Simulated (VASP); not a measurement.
KEu3, 4 atoms in the cell. The structure is cubic, space group Pm-3m (No. 221). The conventional cell has a = 5.885 Å, b = 5.885 Å, c = 5.885 Å, α = 90.00°, β = 90.00°, γ = 90.00°. K (site symmetry m-3m) has 12 Eu at 4.16 Å within 5.5 Å. Eu (site symmetry 4/mmm) has 4 K at 4.16 Å and 8 Eu at 4.16 Å within 5.5 Å. 

```yaml
Program: VASP 6.6.1
Task: single point
Functional: RPBE
Potentials_or_basis: VASP PAW PBE potentials, release 64 (K_sv, Eu)
Cutoff: 520 eV
k_mesh: 4 × 4 × 4
Occupations: fermi-dirac, width 0.15 eV
Spin: collinear spin, ferromagnetic start
Starting_moments: "[0.0, 4.9, 4.9, 4.9] μB"
Dipole_correction: no
Further_INCAR_settings: ALGO = Normal; EDIFF = 1e-06; NBANDS = 42
```

Potentials or basis: VASP PAW PBE potentials, release 64 (K_sv, Eu).

The run is started by

```sh
$ cat potpaw_PBE.64/K_sv/POTCAR potpaw_PBE.64/Eu/POTCAR > POTCAR
$ mpirun -np 1 vasp_std > vasp.out
```

Hardware: 1 thread of Intel(R) Xeon(R) Platinum 8488C (Sapphire Rapids) (shared host).

Question: Estimate the wall time of this run.

Answer: Wall time 15 min on 1 thread of Intel(R) Xeon(R) Platinum 8488C (Sapphire Rapids) (shared host), peak memory 0.47 GiB. Counts: scf iterations 95, k points 10.

A second look at the settings:

There is a warning in the output of the VASP run above:

```
Your highest band is occupied at some k-points! Unless you are
performing a calculation for an insulator or semiconductor, without
unoccupied bands, you have included TOO FEW BANDS!! Please increase
the parameter NBANDS in file INCAR to ensure that the highest band
is unoccupied at all k-points. It is always recommended to include
a few unoccupied bands to accelerate the convergence of
molecular-dynamics runs (even for insulators or semiconductors),
since the presence of unoccupied bands improves wavefunction
prediction and helps to suppress 'band-crossings'.
```

With 42 bands the highest one wasn't always empty. A run without an empty band can't tell whether further states should be occupied, and if they should, its results are off.

So the calculation was run again with this line in the INCAR, all else as before:

```
NBANDS = 59
```

The warning no longer appears.

|  | first run | second run |
| --- | --- | --- |
| energy per atom, σ → 0 (eV) | -8.4840 | -8.4809 |
| size of the cell's net moment (μB) | 22.20 | 22.82 |

With the change the net moment rises by 0.62 μB and the energy per atom rises by 0.0031 eV. As far as this setting goes, the second run's values are the better ones. The other settings and the input cell are as before, and weren't tested.

Both runs used VASP 6.6.1, the later one in a build with local bug fixes that don't change this comparison. The second took 6.5 min on one core of an Intel Xeon 6975P-C, on a shared host.
